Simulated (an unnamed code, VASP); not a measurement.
# Cross-check of Se between VASP and the unnamed code, part 2 of 2 (continued)

Wanted: the spread between two codes on one cell, functional and k mesh. The cell is taken from a series of VASP runs on this material, whose earlier steps may have relaxed, scaled or displaced it; both programs get it as it stands. Valence electrons are named where the data sets of a main pair hold unlike numbers.

VASP 6.6.1 and the unnamed code.

So far. Step 2 (unnamed code: single point, PBE): The run ends at a pressure of 1.21 GPa, with forces up to 0.034 eV/Å. Step 3 (VASP: single point, PBE): The run ends at a pressure of 1.29 GPa, with forces up to 0.0026 eV/Å.

## (7) the unnamed code: single point, PBE, spin-orbit coupling

The same cell, functional, mesh and smearing now go to the unnamed code, which takes its cutoff from its data sets.

The cell is taken from a series of VASP runs on this material, whose earlier steps may have relaxed, scaled or displaced it; both programs get it as it stands.

input.yaml

```yaml
crystal:
  lattice:
    - [4.355170062, 0.0, 0.0]
    - [-2.177585031, 3.771687911, 0.0]
    - [0.0, 0.0, 4.94945]
  atoms:
    - { symbol: Se, position: [0.2329604053, 0.0, 0.166666667] }
    - { symbol: Se, position: [0.0, 0.2329604053, 0.833333333] }
    - { symbol: Se, position: [0.7670395947, 0.7670395947, 0.5] }
hamiltonian:
  xc: pbe
  pseudopotentials: { kind: paw_fr }
magnetization:
  noncollinear: true
  spin_orbit: true
kpoints:
  mp_grid: { grid: [8, 8, 6] }
scf:
  occupations: { method: gaussian, width: 0.02 }
  n_extra_bands: 8
output:
  forces: true
  stress: true
  eigenvalues: true
```

Command:

```bash
$ dft run input.yaml --threads 2 --pin off --max-ram 4608MiB --backend cpu --events-out ev --progress --plain --runs-dir out
```

Log:

```text
[...]
non-collinear run that drives no moment, with spin-orbit: no starting moment large enough to seed its density (crystal.atoms[].spin), no starting occupations that ask for one, no magnetisation constraint and no magnetic field, so the semilocal B_xc is pinned to zero
Crystal: 3 atoms, lattice volume = 81.301 Å³
[...]
k-point 0: bands = [... 44 lower, 4.9898, 4.9898, 6.4997, 6.4997, 8.6080, 8.6080, 8.7818, 8.7818, ... 4 higher]
  k-point 1: bands = [... 44 lower, 5.2295, 5.2876, 6.3160, 6.3204, 8.3699, 8.4566, 8.5271, 8.6022, ... 4 higher]
  k-point 2: bands = [... 44 lower, 5.6289, 5.6809, 5.8656, 5.8760, 8.0073, 8.1262, 8.1817, 8.2224, ... 4 higher]
  k-point 49: bands = [... 44 lower, 6.3433, 6.3476, 6.9141, 6.9174, 8.1472, 8.1607, 9.4121, 9.4285, ... 4 higher]
[key lines of the parts left out:]
SCF converged after 7 iterations
Magnetization: |M| = 0.0000 μB,  M = (+0.0000, +0.0000, +0.0000) μB
Free energy (F): -16407.713751 eV
Fermi energy:    7.471429 eV
P = ⅓ Tr σ = 1.2883 GPa (12.883 kbar)
```

It took 18 s on 2 threads of Intel Xeon at 2.60GHz (Ice Lake), shared host; peak memory 0.77 GiB; 35 s of CPU time.

The run ends at a pressure of 1.29 GPa, with forces up to 0.021 eV/Å.

## (8) Side by side

What differs besides the data sets and the points named for the pairs above, as far as they apply: spin-orbit coupling enters by fully relativistic files in the unnamed code and inside the spheres in VASP; the data sets hold 48 valence electrons in the unnamed code (on its fully relativistic PAW (standard-fr) files) and 18 in VASP. Total energies have different zeros and are not compared.

Both answers:

```csv
quantity,unnamed code,VASP,difference
pressure (GPa),1.29,1.37,-0.08
gap as sampled (VASP's with further points off the mesh) (eV),0.940,0.919,+0.022
```

The largest component of a force difference here is 28 meV/Å.

## (9) Other set-ups

Further runs change the set-up of one program: the unnamed code's method, potentials or start, or VASP's data sets, cutoff or form of LDA. The table gives the unnamed code less VASP for each quantity, since a change that brings one quantity closer may part another.

```csv
run,r.m.s. force difference (meV/Å),pressure (GPa),gap as sampled (VASP's with further points off the mesh) (eV)
as above,16,-0.079,0.022
The unnamed code's larger PAW set (cutoff 580 eV),19,-0.092,0.026
norm-conserving potentials (cutoff 1170 eV),1.7,6.6e-4,0.0069
```

Wall times of the further runs, in the table's order: the unnamed code 35 s and the unnamed code 51 s, on 2 threads of Intel Xeon at 2.60GHz (Ice Lake), shared host.

## (10) VASP: band structure, PBE

Levels along a path test the potential and the projectors away from the mesh points. The cell compared in this pair holds 80.89 Å³, against 81.30 Å³ for the pair before.

INCAR

```
SYSTEM = Se
PREC = Accurate
ENCUT = 400
EDIFF = 1E-06
NELM = 100
ISMEAR = 0
SIGMA = 0.02
LREAL = .FALSE.
ALGO = Normal
GGA = PE
NBANDS = 22
LORBIT = 11
LWAVE = .FALSE.
LCHARG = .FALSE.
KPAR = 4
ISIF = 2
```

POSCAR

```
Se
1.0
    4.3551700620      0.0000000000      0.0000000000
   -2.1775850310      3.7716879110      0.0000000000
    0.0000000000      0.0000000000      4.9247027500
Se
3
Direct
    0.2337855584      0.0000000000      0.1666666670
    0.0000000000      0.2337855584      0.8333333330
    0.7662144416      0.7662144416      0.5000000000
```

KPOINTS is that of step 6.

KPOINTS_OPT

```
Line mode
16
Line-mode
Reciprocal
  0.00000000   0.00000000   0.00000000 GAMMA
  0.50000000   0.00000000   0.00000000 M

  0.50000000   0.00000000   0.00000000 M
  0.33333333   0.33333333   0.00000000 K

  0.33333333   0.33333333   0.00000000 K
  0.00000000   0.00000000   0.00000000 GAMMA

  0.00000000   0.00000000   0.00000000 GAMMA
  0.00000000   0.00000000   0.50000000 A

  0.00000000   0.00000000   0.50000000 A
  0.50000000   0.00000000   0.50000000 L

  0.50000000   0.00000000   0.50000000 L
  0.33333333   0.33333333   0.50000000 H

  0.33333333   0.33333333   0.50000000 H
  0.00000000   0.00000000   0.50000000 A

  0.50000000   0.00000000   0.50000000 L
  0.50000000   0.00000000   0.00000000 M

  0.33333333   0.33333333   0.00000000 K
  0.33333333   0.33333333   0.50000000 H
```

Command:

```bash
$ mpirun -np 4 vasp_std
```

Log:

```text
[... set-up lines as in an earlier step ...]
 entering main loop
       N       E                     dE             d eps       ncg     rms          rms(c)
DAV:   1     0.662287537373E+02    0.66229E+02   -0.59898E+03  2200   0.554E+02
DAV:   2    -0.648137820352E+01   -0.72710E+02   -0.69025E+02  2918   0.118E+02
DAV:   3    -0.105268299316E+02   -0.40455E+01   -0.40089E+01  2764   0.285E+01
DAV:   4    -0.105517851799E+02   -0.24955E-01   -0.24952E-01  2574   0.266E+00
[...]
DAV:  10    -0.104625212081E+02   -0.38042E-04   -0.39897E-05  2554   0.320E-02    0.619E-03
DAV:  11    -0.104625234525E+02   -0.22445E-05   -0.40660E-06  2838   0.974E-03    0.291E-03
DAV:  12    -0.104625236281E+02   -0.17561E-06   -0.92270E-07  2088   0.490E-03
   1 F= -.10462524E+02 E0= -.10462524E+02  d E =-.302552E-34
 Start KPOINTS_OPT (optional k-point list driver)
k-point batch [1-50\144]
       N       E                     dE             ncg
DAV:   1     0.569652919034E+03   -0.14009E+05     2200
DAV:   2    -0.300840203227E+04   -0.35781E+04     2902
DAV:   3    -0.321165051246E+04   -0.20325E+03     2716
DAV:   4    -0.321293501207E+04   -0.12845E+01     2560
DAV:   5    -0.321294112368E+04   -0.61116E-02     2834
DAV:   6    -0.321294118138E+04   -0.57694E-04     2618
DAV:   7    -0.321294118205E+04   -0.67111E-06     2394
[...]
k-point batch [101-144\144]
       N       E                     dE             ncg
DAV:   1     0.372813496346E+04   -0.19055E+05     1936
DAV:   2     0.551328099316E+03   -0.31768E+04     2596
DAV:   3     0.376612620621E+03   -0.17472E+03     2442
DAV:   4     0.375518312861E+03   -0.10943E+01     2278
DAV:   5     0.375512447361E+03   -0.58655E-02     2540
DAV:   6     0.375512389077E+03   -0.58284E-04     2364
DAV:   7     0.375512388386E+03   -0.69084E-06     2170
```

From OUTCAR (step 10):

```text
  Total        0.4268993      0.4268993      1.3795997      0.0000000     -0.0000000      0.0000000
  in kB        8.4550300      8.4550300     27.3239060      0.0000000     -0.0000000      0.0000000
  external PRESSURE =      14.7446553 kB  Pullay stress =       0.0000000 kB

 POSITION                                       TOTAL-FORCE (eV/Angst)
 -----------------------------------------------------------------------------------
      1.01818      0.00000      0.82078         0.000213     -0.000000     -0.000000
     -0.50909      0.88177      4.10392        -0.000107      0.000185      0.000000
      1.66850      2.88992      2.46235        -0.000107     -0.000185      0.000000
 -----------------------------------------------------------------------------------
    total drift:                                0.000002      0.000004      0.000000

  FREE ENERGIE OF THE ION-ELECTRON SYSTEM (eV)
  ---------------------------------------------------
  free  energy   TOTEN  =       -10.4625236281 eV

  energy  without entropy=      -10.4625236281  energy(sigma->0) =      -10.46252363

[... 3 further parts left out ...]
[key lines of the parts left out:]
E-fermi :   2.9909
```

The run ends at a pressure of 1.47 GPa, with forces up to 2.1e-4 eV/Å.

## (11) the unnamed code: band structure, PBE

The same cell, functional, mesh and smearing now go to the unnamed code, which takes its cutoff from its data sets.

The cell is taken from a series of VASP runs on this material, whose earlier steps may have relaxed, scaled or displaced it; both programs get it as it stands.

input.yaml

```yaml
crystal:
  lattice:
    - [4.355170062, 0.0, 0.0]
    - [-2.177585031, 3.771687911, 0.0]
    - [0.0, 0.0, 4.92470275]
  atoms:
    - { symbol: Se, position: [0.2337855584, 0.0, 0.166666667] }
    - { symbol: Se, position: [0.0, 0.2337855584, 0.833333333] }
    - { symbol: Se, position: [0.7662144416, 0.7662144416, 0.5] }
hamiltonian:
  xc: pbe
  pseudopotentials: { kind: paw }
kpoints:
  mp_grid: { grid: [8, 8, 6] }
  band_path:
    path:
      - [0.0, 0.0, 0.0]
      - [0.13333, 0.0, 0.0]
      - [0.3, 0.0, 0.0]
      - [0.46667, 0.0, 0.0]
      - [0.46667, 0.06667, 0.0]
      - [0.41111, 0.17778, 0.0]
      - [0.35556, 0.28889, 0.0]
      - [0.28889, 0.28889, 0.0]
      - [0.17778, 0.17778, 0.0]
      - [0.06667, 0.06667, 0.0]
      - [0.0, 0.0, 0.03333]
      - [0.0, 0.0, 0.2]
      - [0.0, 0.0, 0.36667]
      - [0.0, 0.0, 0.46667]
      - [0.0, 0.0, 0.5]
      - [0.16667, 0.0, 0.5]
      - [0.3, 0.0, 0.5]
      - [0.46667, 0.0, 0.5]
      - [0.5, 0.0, 0.5]
      - [0.46667, 0.06667, 0.5]
      - [0.41111, 0.17778, 0.5]
      - [0.35556, 0.28889, 0.5]
      - [0.28889, 0.28889, 0.5]
      - [0.17778, 0.17778, 0.5]
      - [0.06667, 0.06667, 0.5]
      - [0.5, 0.0, 0.46667]
      - [0.5, 0.0, 0.3]
      - [0.5, 0.0, 0.13333]
      - [0.33333, 0.33333, 0.0]
      - [0.33333, 0.33333, 0.16667]
      - [0.33333, 0.33333, 0.33333]
      - [0.33333, 0.33333, 0.5]
    npoints: 1
scf:
  occupations: { method: gaussian, width: 0.02 }
  n_extra_bands: 7
output:
  forces: true
  stress: true
  eigenvalues: true
  write_density: true
  write_potential: true
  elf: true
  volumetric_format: npy
```

Command:

```bash
$ dft run input.yaml --threads 2 --pin off --max-ram 4608MiB --backend cpu --events-out ev --progress --plain --runs-dir out
```

Log:

```text
[...]
Crystal: 3 atoms, lattice volume = 80.895 Å³
Basis set: ecut = 420 eV, 1583 PW (Γ), exchange–correlation on 60×60×72 points (8 copies of the dense FFT grid, shifted against one another)
Bands: 31, of which v1, the nominal top of the filled ones, is band 24 counted from 1 (23 counted from 0)
Symmetry: 6 space group operations
[...]
k-points: 50 of 384 (time reversal used)
[...]
k-point 0: bands = [... 20 lower, 3.2917, 5.0326, 5.0326, 6.5631, 8.7907, 8.7907, 8.9392, 13.3681, ... 3 higher]
  k-point 1: bands = [... 20 lower, 3.5276, 4.9908, 5.3225, 6.3798, 8.5351, 8.6152, 8.6823, 13.9057, ... 3 higher]
  k-point 2: bands = [... 20 lower, 3.6769, 5.1379, 5.7311, 5.9239, 8.1272, 8.2600, 8.3589, 13.5419, ... 3 higher]
  k-point 49: bands = [... 20 lower, 2.1387, 6.1190, 6.4001, 6.9601, 8.2720, 9.4991, 9.6236, 13.6968, ... 3 higher]
[key lines of the parts left out:]
SCF converged after 6 iterations
Free energy (F): -16407.205221 eV
Fermi energy:    7.546449 eV
P = ⅓ Tr σ = 1.3995 GPa (13.995 kbar)
```

Wall time 5.9 s (2 threads); peak memory 0.44 GiB; 11 s of CPU time.

## (12) Side by side

What differs besides the data sets and the points named for the pairs above, as far as they apply: the data sets hold 48 valence electrons in the unnamed code (on its default PAW (the set named soft_2) files) and 18 in VASP. Total energies have different zeros and are not compared.

Both answers:

```csv
quantity,unnamed code,VASP,difference
pressure (GPa),1.40,1.47,-0.07
gap over the path points (eV),0.933,0.920,+0.014
```

Levels at points of the path, from each program's valence-band top (eV; 4 filled, then empty):

```csv
k (reciprocal lattice),unnamed code,VASP
0.000 0.000 0.000,-3.78 -2.04 -2.04 -0.51 1.72 1.72 1.86,-3.79 -2.05 -2.05 -0.51 1.70 1.70 1.85
0.133 0.000 0.000,-3.65 -1.98 -1.69 -0.61 1.59 1.70 2.02,-3.66 -1.99 -1.69 -0.61 1.57 1.68 2.01
0.300 0.000 0.000,-3.73 -2.13 -1.65 -0.92 1.72 1.85 2.85,-3.74 -2.14 -1.65 -0.92 1.71 1.84 2.84
0.467 0.000 0.000,-3.60 -2.92 -1.69 -1.02 1.75 2.02 3.90,-3.60 -2.92 -1.70 -1.02 1.74 2.01 3.89
0.467 0.067 0.000,-3.53 -2.95 -1.77 -1.11 1.83 2.15 3.90,-3.54 -2.96 -1.77 -1.12 1.82 2.14 3.89
0.411 0.178 0.000,-3.30 -2.92 -2.15 -1.48 2.25 2.70 3.70,-3.31 -2.93 -2.15 -1.49 2.24 2.69 3.69
0.356 0.289 0.000,-2.98 -2.89 -2.65 -1.73 2.79 3.02 3.50,-2.99 -2.89 -2.65 -1.74 2.78 3.01 3.49
0.289 0.289 0.000,-3.16 -2.75 -2.52 -1.69 2.65 3.02 3.42,-3.16 -2.75 -2.53 -1.69 2.64 3.00 3.41
0.178 0.178 0.000,-3.51 -2.19 -1.71 -1.17 2.00 2.14 2.65,-3.52 -2.20 -1.71 -1.17 1.99 2.12 2.64
0.067 0.067 0.000,-3.63 -2.01 -1.74 -0.58 1.59 1.70 1.99,-3.63 -2.02 -1.74 -0.58 1.57 1.68 1.97
```

The largest component of a force difference here is 32 meV/Å. Among the levels compared at these points, filled levels agree within 10 meV and empty ones within 24 meV.

## (13) What the set-up changes

Further runs change the set-up of one program: the unnamed code's method, potentials or start, or VASP's data sets, cutoff or form of LDA. The table gives the unnamed code less VASP for each quantity, since a change that brings one quantity closer may part another.

| run | r.m.s. force difference (meV/Å) | pressure (GPa) | gap over the path points (eV) |
| --- | --- | --- | --- |
| as above | 19 | -0.075 | 0.014 |
| unnamed code's all-electron LAPW method | 22 | -0.085 | 0.019 |
| unnamed code's larger PAW set (cutoff 580 eV) | 21 | -0.084 | 0.018 |
| norm-conserving potentials (cutoff 1170 eV) | 12 | -0.091 | 8.0e-4 |

Wall times of the further runs, in the table's order: the unnamed code 38 s, the unnamed code 10 s and the unnamed code 18 s, on 2 threads of Intel Xeon at 2.60GHz (Ice Lake), shared host.

## (14) What came out

| Property | Result |
| --- | --- |
| r.m.s. force difference (single point, PBE) | 18 meV/Å |
| r.m.s. force difference (single point, PBE, spin-orbit coupling) | 16 meV/Å |
| r.m.s. force difference (band structure, PBE) | 19 meV/Å |

**Reading.** The r.m.s. force difference is 19 meV/Å (band structure, PBE), beyond the 12 meV/Å picked in this series as the mark of a large difference. The data sets hold unlike numbers of valence electrons (48 in the unnamed code and 18 in VASP), so part of the differences may come from the potentials. Single point, PBE, norm-conserving potentials (cutoff 1170 eV): r.m.s. force difference goes from 18 to 12 meV/Å; the difference in gap as sampled (VASP's with further points off the mesh) goes from 0.026 to 0.013 eV. Single point, PBE, spin-orbit coupling, norm-conserving potentials (cutoff 1170 eV): r.m.s. force difference goes from 16 to 1.7 meV/Å; the difference in pressure goes from -0.079 to 6.6e-4 GPa; the difference in gap as sampled (VASP's with further points off the mesh) goes from 0.022 to 0.0069 eV. Band structure, PBE, the unnamed code's all-electron LAPW method: the difference in gap over the path points goes from 0.014 to 0.019 eV. Band structure, PBE, the unnamed code's larger PAW set (cutoff 580 eV): the difference in gap over the path points goes from 0.014 to 0.018 eV. Band structure, PBE, norm-conserving potentials (cutoff 1170 eV): r.m.s. force difference goes from 19 to 12 meV/Å; the difference in gap over the path points goes from 0.014 to 8.0e-4 eV. 4 further pairs of this series are not shown here. Such differences can come from data sets, numerical settings and the points named under the comparisons, not from the functional's error against experiment.

## Going back: two gaps read on unlike k points

Step 6, named below, is in an earlier part.

Besides its 8×8×6 mesh, VASP's effective-mass run in step 6 was given 26 more k points in KPOINTS_OPT, and its gap of 0.919 eV was read over all of them. It found its conduction bottom at (0, 0, 0.44), off the mesh. The unnamed code's gap is read on the mesh alone, so a comparison of the two mixes the programs' difference with one of sampling.

Below, "first run" is VASP's effective-mass run in step 6. The rerun leaves KPOINTS_OPT out, so that both programs see the same points.

The runs side by side:

| run | k mesh | extra k points | gap (eV) |
| --- | --- | --- | --- |
| first run | 8×8×6 | 26 | 0.919 |
| the same again | 8×8×6 | 26 | 0.919 |
| rerun | 8×8×6 | 0 | 0.942 |

The first run was on 4 MPI ranks of Intel Xeon 6975P-C (Granite Rapids), shared host. The later ones used another build of VASP 6.6.1, on AMD EPYC (Zen 3 and Zen 4) in virtual machines on shared hosts, so their times compare only roughly.

The following had the same fault, and got the rerun's setting too:

| run | quantity | first | rerun |
| --- | --- | --- | --- |
| PBE effective-mass run (log not printed here) | gap (eV) | 0.965 | 0.978 |

On the mesh alone VASP's gap is 0.942 eV. The first run's 0.919 eV is the better estimate of the gap itself, since it saw more of the zone, but only the rerun's can be set beside the unnamed code's (differences are the unnamed code less VASP):

| gap (eV) | unnamed code | VASP, first | VASP, rerun | difference, first | difference, rerun |
| --- | --- | --- | --- | --- | --- |
| PBE with spin-orbit coupling effective-mass run (step 6), the unnamed code on PAW | 0.940 | 0.919 | 0.942 | +0.022 | -0.001 |
| PBE effective-mass run (log not printed here), the unnamed code on PAW | 0.991 | 0.965 | 0.978 | +0.026 | +0.013 |

For these pairs, the last column replaces the difference in the gap given above, and any verdict drawn from it. Differences of the unnamed code's other runs from the same VASP gap shift by the same amount.

[Lines on the potential files, build, host, timing and source positions are cut from VASP's logs without a mark.]

[Logs are printed without paths, hosts, clocks, repeated set-up lines and the standing remarks that a program may print on its own settings, such as how far it seeks lower states.]

[Hosts, paths, dates, database ids (printed as entryN), source tags and the programs' standing remarks are cut or masked in the printed files.]

[VASP runs that did not converge can be left out without a line of their own.]
